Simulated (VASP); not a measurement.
# TePb: how numerical settings change the zone-centre modes, part 2 of 2

Aim: test the modes of TePb against the numerical settings. The starting structure is a measured crystal structure from the Crystallography Open Database.

VASP 6.6.1.

Results so far: reference T1u 35.0 cm⁻¹.

## (3) Modes with a 3×3×3 mesh

Level of this step: LDA; plane waves and PAW (Pb_d, Te) (VASP).

Against step 2 the input has a 3×3×3 mesh.

The input, INCAR:

```
SYSTEM = TePb
PREC = Accurate
ENCUT = 450
EDIFF = 1E-08
NELM = 100
ISMEAR = 0
SIGMA = 0.03
LREAL = .FALSE.
ALGO = Normal
GGA = CA
NBANDS = 16
LORBIT = 11
LWAVE = .FALSE.
LCHARG = .FALSE.
KPAR = 2
IBRION = 8
LEPSILON = .TRUE.
ISIF = 2
```

The input, POSCAR:

```
TePb
1.0
    0.0000000000      3.1930516729      3.1930516729
    3.1930516729      0.0000000000      3.1930516729
    3.1930516729      3.1930516729      0.0000000000
Pb Te
1 1
Direct
    0.0000000000      0.0000000000      0.0000000000
    0.5000000000      0.5000000000      0.5000000000
```

The input, KPOINTS:

```
Automatic mesh
0
Gamma
3 3 3
0 0 0
```

PAW data sets: Pb_d and Te (LDA family, release 64).

The run is started by

```
$ mpirun -np 2 vasp_std
```

The program printed:

```text
[... set-up lines as in an earlier step ...]
 entering main loop
       N       E                     dE             d eps       ncg     rms          rms(c)
DAV:   1     0.140856523469E+03    0.14086E+03   -0.83052E+03   128   0.109E+03
DAV:   2     0.360042866211E+00   -0.14050E+03   -0.13774E+03   136   0.303E+02
DAV:   3    -0.871431735998E+01   -0.90744E+01   -0.90550E+01   184   0.824E+01
DAV:   4    -0.893276797101E+01   -0.21845E+00   -0.21844E+00   136   0.146E+01
[...]
DAV:  13    -0.883009391709E+01    0.72797E-07   -0.16196E-07   192   0.332E-03    0.296E-03
DAV:  14    -0.883009389940E+01    0.17686E-07   -0.88558E-08   160   0.331E-03    0.184E-03
DAV:  15    -0.883009389895E+01    0.45247E-09   -0.42103E-09    72   0.625E-04
   1 F= -.88300939E+01 E0= -.88300939E+01  d E =-.195092E-12
 Linear response reoptimize wavefunctions to high precision
DAV:   1    -0.883009389872E+01    0.22396E-09   -0.13916E-09    72   0.364E-04
DAV:   2    -0.883009389874E+01   -0.15916E-10   -0.24022E-10    64   0.133E-04
 Linear response G [H, r] |phi>, progress :
  Direction:   1
[...]
RMM:  10    -0.337141471775E+00   -0.80815E-08   -0.27731E-09   361   0.169E-04    0.238E-05
 first order change of Fermi-energy   0.99605E-03
 force on displaced ion       1 direction 1 :   0.193   0.000   0.000
 Born effective charge ion    1 direction 1 :   5.394   0.000   0.000
 Linear response progress:
  Degree of freedom:   2/  2
       N       E                     dE             d eps       ncg     rms          rms(c)
RMM:   1    -0.496525974056E-01   -0.49653E-01    0.53377E-02   385   0.928E-01
RMM:   2    -0.492814300031E-01    0.37117E-03   -0.14681E-03   335   0.279E-01    0.488E-02
RMM:   3    -0.496548037108E-01   -0.37337E-03   -0.83117E-04   359   0.126E-01    0.387E-02
RMM:   4    -0.498394685643E-01   -0.18466E-03   -0.46628E-05   329   0.438E-02    0.171E-02
[...]
RMM:  10    -0.499142158859E-01   -0.11152E-07    0.65852E-09   353   0.968E-05    0.964E-05
RMM:  11    -0.499141410567E-01    0.74829E-07   -0.75995E-09   363   0.409E-05    0.673E-06
RMM:  12    -0.499141390770E-01    0.19797E-08    0.49852E-08   369   0.132E-05    0.393E-06
 first order change of Fermi-energy  -0.14279E-02
 force on displaced ion       2 direction 1 :   0.202   0.000   0.000
 Born effective charge ion    2 direction 1 :  -3.201   0.000   0.000
 Born effective charges drift removed
 Linear response finished
```

Elapsed: 20 s, on 2 MPI ranks of AMD EPYC 9R45, shared host; peak memory 0.32 GiB; 38 s of CPU time.

OUTCAR, selected parts (step 3):

```text
  Total       -0.0268860     -0.0268860     -0.0268860      0.0000000      0.0000000     -0.0000000
  in kB       -0.6615902     -0.6615902     -0.6615902      0.0000000      0.0000000     -0.0000000
  external PRESSURE =      -0.6615902 kB  Pullay stress =       0.0000000 kB

 POSITION                                       TOTAL-FORCE (eV/Angst)
 -----------------------------------------------------------------------------------
      0.00000      0.00000      0.00000         0.000000     -0.000000      0.000000
      3.19305      3.19305      3.19305        -0.000000      0.000000     -0.000000
 -----------------------------------------------------------------------------------
    total drift:                                0.000000     -0.000000     -0.000000

 MACROSCOPIC STATIC DIELECTRIC TENSOR (including local field effects in DFT)
 ------------------------------------------------------
          13.882417     0.000000     0.000000
           0.000000    13.882417     0.000000
           0.000000    -0.000000    13.882417
 ------------------------------------------------------

 MACROSCOPIC STATIC DIELECTRIC TENSOR IONIC CONTRIBUTION
 ------------------------------------------------------
           0.000000     0.000000     0.000000
           0.000000     0.000000     0.000000
           0.000000     0.000000     0.000000
 ------------------------------------------------------

[... 1 part as in an earlier step ...]

[... 1 further part left out ...]
```

With a 3×3×3 mesh the mode is T1u -26.1 cm⁻¹; T1u, real with the reference, turns imaginary. Imaginary, given as negative numbers: T1u.

## (4) Modes with a cutoff of 240 eV

Against step 2 the input has ENCUT = 240.

Edit INCAR of step 3 so:

```diff
@@ -2,3 +2,3 @@
 PREC = Accurate
-ENCUT = 450
+ENCUT = 240
 EDIFF = 1E-08
```

POSCAR is that of step 3.

The input, KPOINTS:

```
Automatic mesh
0
Gamma
6 6 6
0 0 0
```

The run is started by

```
$ mpirun -np 2 vasp_std
```

The program printed:

```text
[... set-up lines as in an earlier step ...]
 entering main loop
       N       E                     dE             d eps       ncg     rms          rms(c)
DAV:   1     0.106695288851E+03    0.10670E+03   -0.61724E+03   528   0.651E+02
DAV:   2    -0.350722205368E+01   -0.11020E+03   -0.10822E+03   584   0.233E+02
DAV:   3    -0.880283685638E+01   -0.52956E+01   -0.52873E+01   632   0.549E+01
DAV:   4    -0.888831872493E+01   -0.85482E-01   -0.85476E-01   720   0.856E+00
[...]
DAV:  13    -0.877216305474E+01    0.21472E-07   -0.26670E-08   672   0.186E-03    0.386E-03
DAV:  14    -0.877216302548E+01    0.29265E-07   -0.11884E-07   680   0.280E-03    0.167E-04
DAV:  15    -0.877216302553E+01   -0.48658E-10   -0.83179E-09   416   0.443E-04
   1 F= -.87721630E+01 E0= -.87721630E+01  d E =-.765914E-25
 Linear response reoptimize wavefunctions to high precision
DAV:   1    -0.877216302549E+01    0.37289E-10   -0.51201E-10   384   0.158E-04
 Linear response G [H, r] |phi>, progress :
  Direction:   1
       N       E                     dE             d eps       ncg     rms
[...]
RMM:  12    -0.332572389141E+00    0.48034E-08    0.50613E-09  1745   0.701E-05    0.308E-06
 first order change of Fermi-energy  -0.52660E-01
 force on displaced ion       1 direction 1 :  -0.309   0.000   0.000
 Born effective charge ion    1 direction 1 :   5.659   0.000   0.000
 Linear response progress:
  Degree of freedom:   2/  2
       N       E                     dE             d eps       ncg     rms          rms(c)
RMM:   1    -0.503288473514E-01   -0.50329E-01    0.45058E-02  1956   0.886E-01
RMM:   2    -0.490554327770E-01    0.12734E-02   -0.15427E-03  1692   0.269E-01    0.555E-02
RMM:   3    -0.493865576790E-01   -0.33112E-03   -0.52767E-04  1721   0.104E-01    0.404E-02
RMM:   4    -0.495842370115E-01   -0.19768E-03   -0.53815E-05  1700   0.430E-02    0.154E-02
[...]
RMM:  10    -0.496406970941E-01    0.71837E-07   -0.17310E-09  1778   0.731E-05    0.219E-05
RMM:  11    -0.496407364104E-01   -0.39316E-07   -0.80598E-09  1679   0.339E-05    0.109E-05
RMM:  12    -0.496407422405E-01   -0.58301E-08    0.20399E-08  1591   0.185E-05    0.295E-06
 first order change of Fermi-energy   0.45208E-01
 force on displaced ion       2 direction 1 :  -0.352   0.000   0.000
 Born effective charge ion    2 direction 1 :  -5.705   0.000   0.000
 Born effective charges drift removed
 Linear response finished
```

It took 34 s on 2 MPI ranks; peak memory 0.25 GiB; 65 s of CPU time.

Parts of OUTCAR (step 4):

```text
  Total       -0.1596601     -0.1596601     -0.1596601     -0.0000000     -0.0000000      0.0000000
  in kB       -3.9287919     -3.9287919     -3.9287919     -0.0000000     -0.0000000      0.0000000
  external PRESSURE =      -3.9287919 kB  Pullay stress =       0.0000000 kB

 POSITION                                       TOTAL-FORCE (eV/Angst)
 -----------------------------------------------------------------------------------
      0.00000      0.00000      0.00000        -0.000000      0.000000      0.000000
      3.19305      3.19305      3.19305         0.000000     -0.000000     -0.000000
 -----------------------------------------------------------------------------------
    total drift:                                0.000000     -0.000000     -0.000000

 MACROSCOPIC STATIC DIELECTRIC TENSOR (including local field effects in DFT)
 ------------------------------------------------------
          37.342480    -0.000000    -0.000000
           0.000000    37.342480     0.000000
          -0.000000     0.000000    37.342480
 ------------------------------------------------------

 MACROSCOPIC STATIC DIELECTRIC TENSOR IONIC CONTRIBUTION
 ------------------------------------------------------
         270.717286     0.000000     0.000000
           0.000000   270.717286     0.000000
           0.000000     0.000000   270.717286
 ------------------------------------------------------

[... 1 part as in an earlier step ...]

[... 1 further part left out ...]
```

With a cutoff of 240 eV the mode is T1u 34.0 cm⁻¹, -1.0 cm⁻¹ from the reference.

## (5) Modes with an 8×8×8 mesh

Against step 2 the input has an 8×8×8 mesh.

Edit INCAR of step 4 so:

```diff
@@ -2,3 +2,3 @@
 PREC = Accurate
-ENCUT = 240
+ENCUT = 450
 EDIFF = 1E-08
```

POSCAR is that of step 4.

The input, KPOINTS:

```
Automatic mesh
0
Gamma
8 8 8
0 0 0
```

The run is started by

```
$ mpirun -np 2 vasp_std
```

The program printed:

```text
[... set-up lines as in an earlier step ...]
 entering main loop
       N       E                     dE             d eps       ncg     rms          rms(c)
DAV:   1     0.142809871171E+03    0.14281E+03   -0.85416E+03   936   0.109E+03
DAV:   2     0.413382088328E+00   -0.14240E+03   -0.13875E+03   984   0.295E+02
DAV:   3    -0.866288679456E+01   -0.90763E+01   -0.90025E+01  1224   0.806E+01
DAV:   4    -0.888567807975E+01   -0.22279E+00   -0.22276E+00  1192   0.150E+01
[...]
DAV:  12    -0.877508725828E+01   -0.50296E-07   -0.67981E-07  1224   0.922E-03    0.553E-03
DAV:  13    -0.877508723713E+01    0.21157E-07   -0.32061E-08  1168   0.153E-03    0.257E-03
DAV:  14    -0.877508722740E+01    0.97300E-08   -0.53266E-08  1208   0.218E-03
   1 F= -.87750872E+01 E0= -.87750872E+01  d E =-.142851E-15
 Linear response reoptimize wavefunctions to high precision
DAV:   1    -0.877508722778E+01   -0.37903E-09   -0.40097E-09  1048   0.338E-04
DAV:   2    -0.877508722777E+01    0.45475E-11   -0.78552E-11   672   0.705E-05
 Linear response G [H, r] |phi>, progress :
  Direction:   1
[...]
RMM:   9    -0.336943719893E+00    0.56459E-09   -0.99546E-09  3443   0.511E-04    0.389E-05
 first order change of Fermi-energy   0.11416E-01
 force on displaced ion       1 direction 1 :  -0.563   0.000   0.000
 Born effective charge ion    1 direction 1 :   5.872   0.000   0.000
 Linear response progress:
  Degree of freedom:   2/  2
       N       E                     dE             d eps       ncg     rms          rms(c)
RMM:   1    -0.508915596514E-01   -0.50892E-01    0.41753E-02  3933   0.927E-01
RMM:   2    -0.491483632398E-01    0.17432E-02   -0.93817E-04  3351   0.312E-01    0.547E-02
RMM:   3    -0.495925353936E-01   -0.44417E-03   -0.83502E-04  3607   0.140E-01    0.516E-02
RMM:   4    -0.497373287884E-01   -0.14479E-03   -0.43136E-05  3400   0.433E-02    0.262E-02
[...]
RMM:  12    -0.498612280880E-01   -0.16378E-07    0.44669E-09  3724   0.223E-05    0.710E-06
RMM:  13    -0.498612451733E-01   -0.17085E-07    0.17756E-09  3343   0.975E-06    0.326E-06
RMM:  14    -0.498612434677E-01    0.17056E-08    0.27359E-09  2143   0.516E-06    0.268E-07
 first order change of Fermi-energy  -0.11380E-01
 force on displaced ion       2 direction 1 :  -0.552   0.000   0.000
 Born effective charge ion    2 direction 1 :  -5.944   0.000   0.000
 Born effective charges drift removed
 Linear response finished
```

Wall time 2.1 min (2 MPI ranks); peak memory 0.52 GiB.

OUTCAR, selected parts (step 5):

```text
  Total       -0.0052469     -0.0052469     -0.0052469      0.0000000      0.0000000      0.0000000
  in kB       -0.1291129     -0.1291129     -0.1291129      0.0000000      0.0000000      0.0000000
  external PRESSURE =      -0.1291129 kB  Pullay stress =       0.0000000 kB

 POSITION                                       TOTAL-FORCE (eV/Angst)
 -----------------------------------------------------------------------------------
      0.00000      0.00000      0.00000         0.000000     -0.000000     -0.000000
      3.19305      3.19305      3.19305        -0.000000      0.000000      0.000000
 -----------------------------------------------------------------------------------
    total drift:                                0.000000     -0.000000     -0.000000

 MACROSCOPIC STATIC DIELECTRIC TENSOR (including local field effects in DFT)
 ------------------------------------------------------
          35.227035     0.000000    -0.000000
           0.000000    35.227035     0.000000
           0.000000     0.000000    35.227035
 ------------------------------------------------------

 MACROSCOPIC STATIC DIELECTRIC TENSOR IONIC CONTRIBUTION
 ------------------------------------------------------
         173.920220     0.000000     0.000000
           0.000000   173.920220     0.000000
           0.000000     0.000000   173.920220
 ------------------------------------------------------

[... 1 part as in an earlier step ...]

[... 1 further part left out ...]
```

With an 8×8×8 mesh the mode is T1u 43.8 cm⁻¹, +8.8 cm⁻¹ from the reference.

## (6) Modes with finite displacements

Against step 2 the input has IBRION = 6, NFREE = 2, POTIM = 0.015 and no LEPSILON (also changed: NSW).

Edit INCAR of step 5 so:

```diff
@@ -15,4 +15,6 @@
 KPAR = 2
-IBRION = 8
-LEPSILON = .TRUE.
+IBRION = 6
+NFREE = 2
+POTIM = 0.015
+NSW = 1
 ISIF = 2
```

POSCAR is that of step 5.

The input, KPOINTS:

```
Automatic mesh
0
Gamma
6 6 6
0 0 0
```

The run is started by

```
$ mpirun -np 2 vasp_std
```

The program printed:

```text
[... set-up lines as in an earlier step ...]
 entering main loop
       N       E                     dE             d eps       ncg     rms          rms(c)
[... 15 cycles as in an earlier step ...]
   1 F= -.87760288E+01 E0= -.87760288E+01  d E =-.623608E-22
[...]
2 F= -.87759888E+01 E0= -.87759888E+01  d E =-.148487E-21
[...]
3 F= -.87759888E+01 E0= -.87759888E+01  d E =-.166893E-21
[...]
4 F= -.87759887E+01 E0= -.87759887E+01  d E =-.167801E-21
[...]
5 F= -.87759887E+01 E0= -.87759887E+01  d E =-.164022E-21
 Finite differences progress:
  Degree of freedom:   2/  2
  Displacement:        2/  2
  Total:               4/  4
```

Run time: 19 s. Hardware: 2 MPI ranks; peak memory 0.31 GiB.

From OUTCAR (step 6):

```text
  Total        0.0038931      0.0000764      0.0000764      0.0000000      0.0000000      0.0000000
  in kB        0.0957995      0.0018810      0.0018810      0.0000000      0.0000000      0.0000000
  external PRESSURE =       0.0331872 kB  Pullay stress =       0.0000000 kB

 POSITION                                       TOTAL-FORCE (eV/Angst)
 -----------------------------------------------------------------------------------
      0.00000      0.00000      0.00000        -0.005395      0.000000      0.000000
      3.17805      3.19305      3.19305         0.005395      0.000000      0.000000
 -----------------------------------------------------------------------------------
    total drift:                               -0.000005      0.000000      0.000000

  FREE ENERGIE OF THE ION-ELECTRON SYSTEM (eV)
  ---------------------------------------------------
  free  energy   TOTEN  =        -8.7759887411 eV

  energy  without entropy=       -8.7759887411  energy(sigma->0) =       -8.77598874

[... 2 parts as in an earlier step ...]

[... 1 further part left out ...]
[key lines of the parts left out:]
E-fermi :   6.0865
```

The last energy, forces and stress in OUTCAR belong to the last displaced cell, not to that of POSCAR.

With finite displacements the mode is T1u 34.9 cm⁻¹, -0.1 cm⁻¹ from the reference.

## (7) Comparison

```csv
run,T1u,"imaginary modes, each partner counted",method,core minutes
reference,35.0,0,perturbation theory,2.37
a 3×3×3 mesh,-26.1,3,perturbation theory,0.653
a cutoff of 240 eV,34.0,0,perturbation theory,1.13
an 8×8×8 mesh,43.8,0,perturbation theory,4.17
finite displacements,34.9,0,finite displacements,0.62
```

Modes are in cm⁻¹, degenerate ones as one, matched between runs by symmetry and order. A number in brackets counts the listed modes of one symmetry from the lowest. The symmetry labels come from an automatic analysis and can be wrong where levels nearly coincide. Core minutes are wall time times ranks of the run shown, on a shared host.

## (8) Summary of results

* T1u, reference: 35.0 cm⁻¹
* T1u, a 3×3×3 mesh: -26.1 cm⁻¹
* T1u, a cutoff of 240 eV: 34.0 cm⁻¹
* T1u, an 8×8×8 mesh: 43.8 cm⁻¹
* T1u, finite displacements: 34.9 cm⁻¹

**Reading.** The largest change comes with a 3×3×3 mesh: T1u turns imaginary. On finer settings the modes change by up to +8.8 cm⁻¹ in T1u with an 8×8×8 mesh. So the reference isn't converged for T1u. Imaginary modes appear with a 3×3×3 mesh but not with reference, a cutoff of 240 eV, an 8×8×8 mesh and finite displacements, so they hang on the settings and say nothing certain on the cell. Other changes move the modes by more: T1u turns imaginary with a 3×3×3 mesh. The dielectric constants and Born charges in the logs aren't compared here; at a small gap they can be far off, and in a run without a gap they mean nothing. The frequencies are harmonic, and the splitting of polar modes by their long-range field is left out. Further runs on this material are not shown.

## Rerun: too coarse a k mesh for the dielectric tensor

The dielectric tensor of the phonon run in step 3 comes from a 3×3×3 mesh. It converges far more slowly with the k mesh than the energy does, because the transitions with the least energy weigh most and often lie in a small part of the zone. VASP doesn't warn of that, so only denser meshes can show it.

The rerun has a denser mesh (without the modes, to save time). Changes to INCAR:

```diff
-IBRION = 8
```

KPOINTS:

```
Automatic mesh
0
Gamma
18 18 18
0 0 0
```

The runs side by side:

| run | k mesh | ε∞ xx | wall time |
| --- | --- | --- | --- |
| first run | 3×3×3 | 13.882 | 20 s |
| the same again | 3×3×3 | 13.882 | 18 s |
| test | 5×5×5 | 32.743 | 28 s |
| test | 6×6×6 | 37.286 | 40 s |
| test | 9×9×9 | 32.082 | 76 s |
| test | 12×12×12 | 33.234 | 2.8 min |
| rerun | 18×18×18 | 33.103 | 8.3 min |

The last two rows agree within 0.131 in ε∞, so these results are converged in this setting to about that. The first run was on 2 MPI ranks of AMD EPYC 9R45 (Zen 5), shared host. The new runs used another build of VASP 6.6.1, on 8 MPI ranks of AMD EPYC (Zen 3) in a virtual machine, shared host.

The same test was made on these other runs of the study:

| run | quantity | first | rerun | wall time, on various hosts |
| --- | --- | --- | --- | --- |
| LDA phonon run, 6×6×6 mesh (step 4), rerun on 18×18×18 | ε∞ xx | 37.342 | 33.151 | 34 s (2 ranks) → 5.1 min (2 ranks) |
| LDA phonon run, 8×8×8 mesh (step 5), rerun on 16×16×16 | ε∞ xx | 35.227 | 33.109 | 2.1 min (2 ranks) → 5 min (8 ranks) |

ε∞ xx goes from 13.882 to 33.103 (+138.5 %). These values supersede the first ones. Other numbers and conclusions that rest on the first run may be off too.

[Lines on the potential files, build, host, timing and source positions are cut from VASP's logs without a mark.]

[Logs are printed without paths, hosts, clocks, repeated set-up lines and the standing remarks that a program may print on its own settings, such as how far it seeks lower states.]

[Hosts, paths, dates, database ids (printed as entryN), source tags and the programs' standing remarks are cut or masked in the printed files.]
